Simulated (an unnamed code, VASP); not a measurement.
**LiSe4: VASP beside the unnamed code**

File INCAR:

```
  PREC = Accurate
  ENCUT = 600
  EDIFF = 1E-7
  ISMEAR = 0
  SIGMA = 0.1
  LREAL = False
  LASPH = True
  NELM = 60
  ALGO = Normal
  ISIF = 3
  LWAVE = False
  LCHARG = False
  GGA = PE
  IBRION = 2
  NSW = 100
  EDIFFG = -0.01
```

The input KPOINTS:

```
Automatic mesh
0
Gamma
  10 10 4
```

POSCAR

```
LiSe4
1.0
    2.7090449786     -2.7093441330      0.0000000000
    2.7090449786      2.7093441330      0.0000000000
    0.0000000000      0.0000000000      8.8340957073
Li Se
1 4
Direct
    0.5000000000      0.5000000000      0.5000000000
    0.5000000000      0.0000000000      0.2630935645
    0.5000000000      0.0000000000      0.7369064355
    0.0000000000      0.5000000000      0.2630935645
    0.0000000000      0.5000000000      0.7369064355
```

Input for the unnamed code:

```yaml
crystal:
  lattice:
    - [2.7090449786, -2.709344133, 0.0]
    - [2.7090449786, 2.709344133, 0.0]
    - [0.0, 0.0, 8.8340957073]
  atoms:
    - { symbol: Li, position: [0.5, 0.5, 0.5] }
    - { symbol: Se, position: [0.5, 0.0, 0.2630935645] }
    - { symbol: Se, position: [0.5, 0.0, 0.7369064355] }
    - { symbol: Se, position: [0.0, 0.5, 0.2630935645] }
    - { symbol: Se, position: [0.0, 0.5, 0.7369064355] }
basis:
  ecutwfc: 420
kpoints:
  mp_grid: { grid: [10, 10, 4] }
hamiltonian:
  xc: pbe
scf:
  occupations: { method: gaussian, width: 0.1 }
output:
  forces: true
  stress: true
  eigenvalues: true
relax:
  adjacent_minimum: "off"
  f_tol: 0.01
  max_steps: 80
  cell: { stress_tol: 0.05 }
```

Alike in both runs: task relaxation of cell and atoms; functional PBE; k mesh 10 × 10 × 4; occupations gaussian, width 0.1 eV; no spin polarisation.

```csv
,VASP,unnamed code
version,VASP 6.6.1,unnamed code
potentials or method,"VASP PAW PBE potentials, release 64 (Li_sv, Se), cutoff 600 eV","scalar-relativistic, plane waves, PAW"
valence electrons in the cell,27,67
```

|  | VASP | unnamed code | unnamed code less VASP |
| --- | --- | --- | --- |
| gap on the k mesh at the Fermi level, each at its own relaxed structure (eV) | none | none | - |
| relaxed volume (Å³/atom) | 25.94 | 25.94 | 0.000 |
| relaxed length of the cell vector where the two differ most in proportion (Å) | 8.834 | 8.834 | 0.0000 |

A gap of «none» marks a metal or a gap that the smearing closes. VASP's potentials hold 27 valence electrons a cell and the unnamed code's 67, so a difference there can come from the potentials and not from the codes.

Noted on VASP's run: the cutoff is under 1.25 times that of the potentials, so the pressure is a little rough; the relaxation stopped at its first step, so nothing moved; too few bands were computed for a metal, which may touch its energy and stress.

How long it took:

- unnamed code: 58 s of wall time on 1 thread of an Arm Neoverse V1, started by `dft run input.yaml --threads 1 --pin off --max-ram 2560MiB --backend cpu --events-out ev --progress --plain --runs-dir out`.

Each time is that of a single run on a shared host, so it is rough. The unnamed code's time covers its whole relaxation, of 2 steps. The unnamed code was a development build.

A closer look at the VASP input:

The output of the VASP run above holds a warning:

```
Your highest band is occupied at some k-points! Unless you are
performing a calculation for an insulator or semiconductor, without
unoccupied bands, you have included TOO FEW BANDS!! Please increase
the parameter NBANDS in file INCAR to ensure that the highest band
is unoccupied at all k-points. It is always recommended to include
a few unoccupied bands to accelerate the convergence of
molecular-dynamics runs (even for insulators or semiconductors),
since the presence of unoccupied bands improves wavefunction
prediction and helps to suppress 'band-crossings'.
```

With 17 bands the highest one wasn't always empty. A run without an empty band can't tell whether further states should be occupied, and if they should, its results are off.

So the calculation was run again with this line in the INCAR, and nothing else changed:

```
NBANDS = 24
```

The warning no longer appears.

|  | first run | second run |
| --- | --- | --- |
| relaxed volume per atom (Å³) | 25.94 | 25.94 |
| relaxed length of the third cell vector (Å) | 8.834 | 8.834 |

Neither relaxation moved away from the input cell, so their agreement says little.

Both runs used VASP 6.6.1, the later one in a build with local bug fixes.
